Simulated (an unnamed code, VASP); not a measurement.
**One calculation of Al3C4, two programs**

File INCAR:

```
SYSTEM = Al3C4
PREC     = Accurate       ! precision mode
ENCUT    = 600            ! plane-wave cutoff, eV
EDIFF    = 1E-6           ! SCF threshold, eV
ISMEAR   = 0              ! smearing method
SIGMA    = 0.1            ! smearing width, eV
LREAL    = .False.        ! projectors in reciprocal space
LASPH    = .True.         ! aspherical terms in the spheres
NELM     = 80             ! most SCF steps
ALGO     = Normal         ! electronic algorithm
ISIF     = 3              ! what is computed and relaxed
LWAVE    = .False.        ! write WAVECAR
LCHARG   = .False.        ! write CHGCAR
GGA      = PE             ! functional
IBRION   = 2              ! ionic algorithm
NSW      = 90             ! ionic steps
EDIFFG   = -0.04          ! ionic threshold
```

Contents of KPOINTS:

```
regular mesh
0
Gamma
  4 4 4
  0 0 0
```

POSCAR

```
Al3C4
1.0
    3.9112435800      0.0000000000      0.0000000000
    0.0000000000      3.9112435800      0.0000000000
    0.0000000000      0.0000000000      5.6853657000
Al C
3 4
Direct
    0.0000000000      0.0000000000      0.2387065300
    0.0000000000      0.0000000000      0.7612934700
    0.5000000000      0.5000000000      0.0000000000
    0.3176324500      0.3176324500      0.5000000000
    0.6823675500      0.6823675500      0.5000000000
    0.6823675500      0.3176324500      0.5000000000
    0.3176324500      0.6823675500      0.5000000000
```

Input for the unnamed code:

```yaml
crystal:
  lattice:
    - [3.91124358, 0.0, 0.0]
    - [0.0, 3.91124358, 0.0]
    - [0.0, 0.0, 5.6853657]
  atoms:
    - { symbol: Al, position: [0.0, 0.0, 0.23870653] }
    - { symbol: Al, position: [0.0, 0.0, 0.76129347] }
    - { symbol: Al, position: [0.5, 0.5, 0.0] }
    - { symbol: C, position: [0.31763245, 0.31763245, 0.5] }
    - { symbol: C, position: [0.68236755, 0.68236755, 0.5] }
    - { symbol: C, position: [0.68236755, 0.31763245, 0.5] }
    - { symbol: C, position: [0.31763245, 0.68236755, 0.5] }
basis:
  ecutwfc: 420
kpoints:
  mp_grid: { grid: [4, 4, 4] }
hamiltonian:
  xc: pbe
scf:
  occupations: { method: gaussian, width: 0.1 }
  lower_state_search: "off"
output:
  forces: true
  stress: true
  eigenvalues: true
relax:
  adjacent_minimum: "off"
  f_tol: 0.04
  max_steps: 70
  cell: { stress_tol: 0.4 }
```

Alike in both runs: task relaxation of cell and atoms; functional PBE; k mesh 4 × 4 × 4; occupations gaussian, width 0.1 eV; no spin polarisation.

```csv
,VASP,unnamed code
version,VASP 6.6.1,unnamed code
potentials or method,"VASP PAW PBE potentials, release 64 (Al, C), cutoff 600 eV","scalar-relativistic, plane waves, PAW"
valence electrons in the cell,25,25
```

The unnamed code gave:

```
gap on the k mesh at the Fermi level, each at its own relaxed structure (eV) : none
relaxed volume (Å³/atom)                                                     : 11.71
relaxed length of the cell vector where the two differ most in proportion (Å)              : 4.783
```

**Question.** Which values does VASP return?

**Answer.** gap on the k mesh at the Fermi level, each at its own relaxed structure (eV): none; relaxed volume (Å³/atom): 11.70; relaxed length of the cell vector where the two differ most in proportion (Å): 4.779.

A gap of «none» marks a metal or a gap that the smearing closes.

The k mesh is coarse, so the values compare programs but aren't converged. Noted on VASP's run: too few bands were computed for a metal, which may touch its energy and stress.

How long it took:

|  | unnamed code | VASP |
| --- | --- | --- |
| wall time | 44 s | not given |
| run on | 1 thread | 1 core |
| processor | Arm Neoverse N1 | AMD EPYC 9R45 (Zen 5) |
| launch command | `dft run input.yaml --threads 1 --pin off --max-ram 2560MiB --backend cpu --events-out ev --progress --plain --runs-dir out` | `mpirun -np 1 vasp_std > vasp.out` |

Each run was timed once on a shared host, so it is rough. The unnamed code's time covers its whole relaxation, of 11 steps. The unnamed code was a development build. These times show the scale of the cost.

A closer look at the VASP input:

The output of the VASP run above holds a warning:

```
Your highest band is occupied at some k-points! Unless you are
performing a calculation for an insulator or semiconductor, without
unoccupied bands, you have included TOO FEW BANDS!! Please increase
the parameter NBANDS in file INCAR to ensure that the highest band
is unoccupied at all k-points. It is always recommended to include
a few unoccupied bands to accelerate the convergence of
molecular-dynamics runs (even for insulators or semiconductors),
since the presence of unoccupied bands improves wavefunction
prediction and helps to suppress 'band-crossings'.
```

With 16 bands the highest one wasn't always empty. A run without an empty band can't tell whether further states should be occupied, and if they should, its results are off.

The run was repeated with this line in the INCAR, all else as before:

```
NBANDS = 23
```

The warning no longer appears.

|  | first run | second run |
| --- | --- | --- |
| relaxed volume per atom (Å³) | 11.70 | 11.70 |
| relaxed length of the third cell vector (Å) | 4.779 | 4.779 |

Here the values hardly move, which could only be known by checking.

Both runs used VASP 6.6.1, the later one in a build with local bug fixes.
